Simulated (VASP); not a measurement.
# Ir5Ru (P-3m1) in VASP: further runs, part 2 of 2

VASP 6.6.1.

**4. Relaxation of shape and atoms at fixed volume, PBE (15.81 Å³/atom)**

This run uses another cell than the first one, of 15.81 Å³/atom.

INCAR

```
  PREC = Accurate
  ENCUT = 600
  EDIFF = 1E-6
  ISMEAR = 0
  SIGMA = 0.1
  LREAL = False
  LASPH = True
  NELM = 60
  ALGO = Fast
  ISIF = 4
  LWAVE = False
  LCHARG = False
  GGA = PE
  IBRION = 2
  NSW = 50
  EDIFFG = -0.01
```

KPOINTS

```
Automatic mesh
0
Gamma
  18 18 4
```

POSCAR

```
Ir5Ru
1.0
    2.8152487080      0.0000000299      0.0000000000
   -1.4076243799      2.4380768842      0.0000000000
    0.0000000000      0.0000000000     13.8237636810
Ru Ir
1 5
Direct
    0.0000000000      0.0000000000      0.5000000000
    0.3333333333      0.6666666667      0.8333901739
    0.6666666667      0.3333333333      0.6637058595
    0.3333333333      0.6666666667      0.3362941405
    0.6666666667      0.3333333333      0.1666098261
    0.0000000000      0.0000000000      0.0000000000
```

Potentials or basis: VASP PAW PBE potentials, release 64 (Ru_pv, Ir).

The run is started by

```sh
$ cat potpaw_PBE.64/Ru_pv/POTCAR potpaw_PBE.64/Ir/POTCAR > POTCAR
$ mpirun -np 1 vasp_std > vasp.out
```

OUTCAR:

```text
PREC = Accurate
   ENCUT = 600
   EDIFF = 1E-6
   ISMEAR = 0
   LREAL = False
   LASPH = True
   NELM = 60
   ISIF = 4
   GGA = PE
   IBRION = 2
   NSW = 50
   EDIFFG = -0.01

 ion  position               nearest neighbor table
   1  0.000  0.000  0.500-   3 2.79   4 2.79   3 2.79   4 2.79   3 2.79   4 2.79
   2  0.333  0.667  0.833-   6 2.82   6 2.82   6 2.82   3 2.85   3 2.85   3 2.85
   3  0.667  0.333  0.664-   1 2.79   1 2.79   1 2.79   2 2.85   2 2.85   2 2.85
   4  0.333  0.667  0.336-   1 2.79   1 2.79   1 2.79   5 2.85   5 2.85   5 2.85
   5  0.667  0.333  0.167-   6 2.82   6 2.82   6 2.82   4 2.85   4 2.85   4 2.85
   6  0.000  0.000  0.000-   2 2.82   5 2.82   5 2.82   2 2.82   5 2.82   2 2.82

  LATTYP: Found a hexagonal cell.
 ALAT       =     2.8152487080
 C/A-ratio  =     4.9103170323

  Lattice vectors:

 A1 = (   2.8152487080,   0.0000000299,   0.0000000000)
 A2 = (  -1.4076243799,   2.4380768842,   0.0000000000)
 A3 = (   0.0000000000,   0.0000000000,  13.8237636810)

Analysis of symmetry for initial positions (statically):
=====================================================================
 Subroutine PRICEL returns:
 Original cell was already a primitive cell.

[... 186 lines left out ...]
  --------------------------------------------------------------------------------------
  -------------------------------------------------------------------------------------
  Total      -15.0147030    -15.0147030    -14.9077385      0.0000000      0.0000000     -0.0000000
  in kB     -253.5343813   -253.5343813   -251.7282059      0.0000000      0.0000000     -0.0000000
  external PRESSURE =    -252.9323229 kB  Pullay stress =       0.0000000 kB
[... 107 lines left out ...]
--------------------------------------- Ionic step        4  -------------------------------------------

 number of electron      59.0000000 magnetization

 Free energy of the ion-electron system (eV)
  ---------------------------------------------------
  ext. energy  EPLUGINS =         0.00000000
  ---------------------------------------------------
  free energy    TOTEN  =       -52.82311722 eV

  energy without entropy =      -52.79289559  energy(sigma->0) =      -52.80800641

 E-fermi :   8.8111     XC(G=0): -13.3097

 val. band max:        8.8103186394   @ k =  -0.0556   0.3889   0.2500
 cond. band min:       8.8137282896   @ k =   0.3889   0.1667   0.0000
 fundamental gap:      0.0034096503
 Fermi energy:         8.8110654692

 k-point     1 :       0.0000    0.0000    0.0000
  band No.  band energies     occupation
      1     -34.1626      2.00000
      2     -33.8146      2.00000
      3     -33.8146      2.00000
      4      -0.8680      2.00000
      5       0.0617      2.00000
      6       0.5218      2.00000
[... 901 lines left out ...]
     34      10.7595      0.00000
     35      11.2631      0.00000

 [... further k-points ...]

------------------------ aborting loop because EDIFF is reached ----------------------------------------

  FORCE on cell =-STRESS in cart. coord.  units (eV):
  Direction    XX          YY          ZZ          XY          YZ          ZX
  --------------------------------------------------------------------------------------
  -------------------------------------------------------------------------------------
  Total      -14.9891348    -14.9891348    -14.9262344      0.0000000      0.0000000      0.0000000
  in kB     -253.1026425   -253.1026425   -252.0405220      0.0000000      0.0000000      0.0000000
  external PRESSURE =    -252.7486023 kB  Pullay stress =       0.0000000 kB
[... 21 lines left out ...]
  FREE ENERGIE OF THE ION-ELECTRON SYSTEM (eV)
  ---------------------------------------------------
  free  energy   TOTEN  =       -52.8231172167 eV

  energy  without entropy=      -52.7928955943  energy(sigma->0) =      -52.80800641

 reached required accuracy - stopping structural energy minimisation
```

CONTCAR:

```text
Ir5Ru
   1.00000000000000
     2.8152124435117978    0.0000000299012631   -0.0000000000000000
    -1.4076062476541378    2.4380454782065546    0.0000000000000000
    -0.0000000000000001    0.0000000000000000   13.8241198282901703
  Ru              Ir
     1     5
Direct
     1.0000000000000000    0.0000000000000000    0.5000000000000000
     0.3333333332999970    0.6666666667000030    0.8336329528242366
     0.6666666667000030    0.3333333332999970    0.6634690648526149
     0.3333333332999970    0.6666666667000030    0.3365309351473850
     0.6666666667000030    0.3333333332999970    0.1663670471757634
     1.0000000000000000    0.0000000000000000    0.0000000000000000

  0.00000000E+00  0.00000000E+00  0.00000000E+00
  0.00000000E+00  0.00000000E+00  0.00000000E+00
  0.00000000E+00  0.00000000E+00  0.00000000E+00
  0.00000000E+00  0.00000000E+00  0.00000000E+00
  0.00000000E+00  0.00000000E+00  0.00000000E+00
  0.00000000E+00  0.00000000E+00  0.00000000E+00
```

Run time: 81 min. Hardware: 1 thread of Oxide Virtual Turin-like, shared host; peak memory 0.58 GiB.

What came out:

- Free energy: -52.8231 eV
- Energy gained by relaxing: 0.6 meV/atom
- Ionic steps: 4
- Pressure after relaxing: -25.3 GPa

The path:
```csv
step,energy change (eV),largest force (eV/Å),pressure (GPa),volume (Å³)
1,0.0000,0.0400,-25.29,94.88
2,-0.0035,0.0204,-25.28,94.88
3,-0.0036,0.0199,-25.29,94.88
4,-0.0036,0.0009,-25.27,94.88
```

Final structure:
```
Ru Ir
1.0
     2.81521    0.00000    0.00000
    -1.40761    2.43805    0.00000
     0.00000    0.00000   13.82412
Ru Ir
1 5
Direct
  0.00000 0.00000 0.50000
  0.33333 0.66667 0.83363
  0.66667 0.33333 0.66347
  0.33333 0.66667 0.33653
  0.66667 0.33333 0.16637
  0.00000 0.00000 0.00000
```

Caveat: the highest band isn't always empty, so the run may have too few bands; spin-orbit coupling is left out, which moves the levels of the heavy elements.

**5. The runs side by side**

```csv
task,cell,pressure (GPa)
relaxation of cell and atoms,"relaxed from a = 2.727, b = 2.727, c = 13.389 Å, angles 90.0, 90.0, 120.0°, 6 atoms, atomic positions A",0.0
relaxation of shape and atoms at fixed volume,"relaxed from a = 2.700, b = 2.700, c = 13.254 Å, angles 90.0, 90.0, 120.0°, 6 atoms, atomic positions A",11.9
relaxation of shape and atoms at fixed volume,"relaxed from a = 2.815, b = 2.815, c = 13.824 Å, angles 90.0, 90.0, 120.0°, 6 atoms, atomic positions B",-25.3
```

Alike in all rows: level PBE; potentials or basis VASP PAW PBE potentials, release 64 (Ru_pv, Ir); no spin polarisation; k mesh 18 × 18 × 4; cutoff (eV) 600; smearing gaussian 0.1 eV.

Caveats: the highest band isn't always empty, so the run may have too few bands; spin-orbit coupling is left out, which moves the levels of the heavy elements.

Absolute energies hang on the potentials; compare differences alone.

Refining the calculation:

There is a warning in the output of some of the VASP runs behind these results:

```
Your highest band is occupied at some k-points! Unless you are
performing a calculation for an insulator or semiconductor, without
unoccupied bands, you have included TOO FEW BANDS!! Please increase
the parameter NBANDS in file INCAR to ensure that the highest band
is unoccupied at all k-points. It is always recommended to include
a few unoccupied bands to accelerate the convergence of
molecular-dynamics runs (even for insulators or semiconductors),
since the presence of unoccupied bands improves wavefunction
prediction and helps to suppress 'band-crossings'.
```

With so few bands the highest one wasn't always empty. A run without an empty band can't tell whether further states should be occupied, and if they should, its results are off.

Each run in the table below was done again with the change shown and all else as before. The warning no longer appears. No other runs are compared here.

| run | change | quantity | first run | second run |
| --- | --- | --- | --- | --- |
| Ir5Ru, PBE, 18×18×4 mesh, input cell of 13.94 Å³ per atom; its input isn't in this part, but step 5 uses its results | NBANDS default → 49 | energy per atom, σ → 0 (eV) | -8.9088 | -8.9088 |
| step 4: Ir5Ru, PBE, 18×18×4 mesh, input cell of 15.81 Å³ per atom | NBANDS default → 49 | energy per atom, σ → 0 (eV) | -8.8013 | -8.8013 |

The values in the table hardly move, which could only be known by checking.

All runs used VASP 6.6.1, the later ones in a build with local bug fixes. The second runs took 12 min to 22 min each on one core of an Intel Xeon, on a shared host.
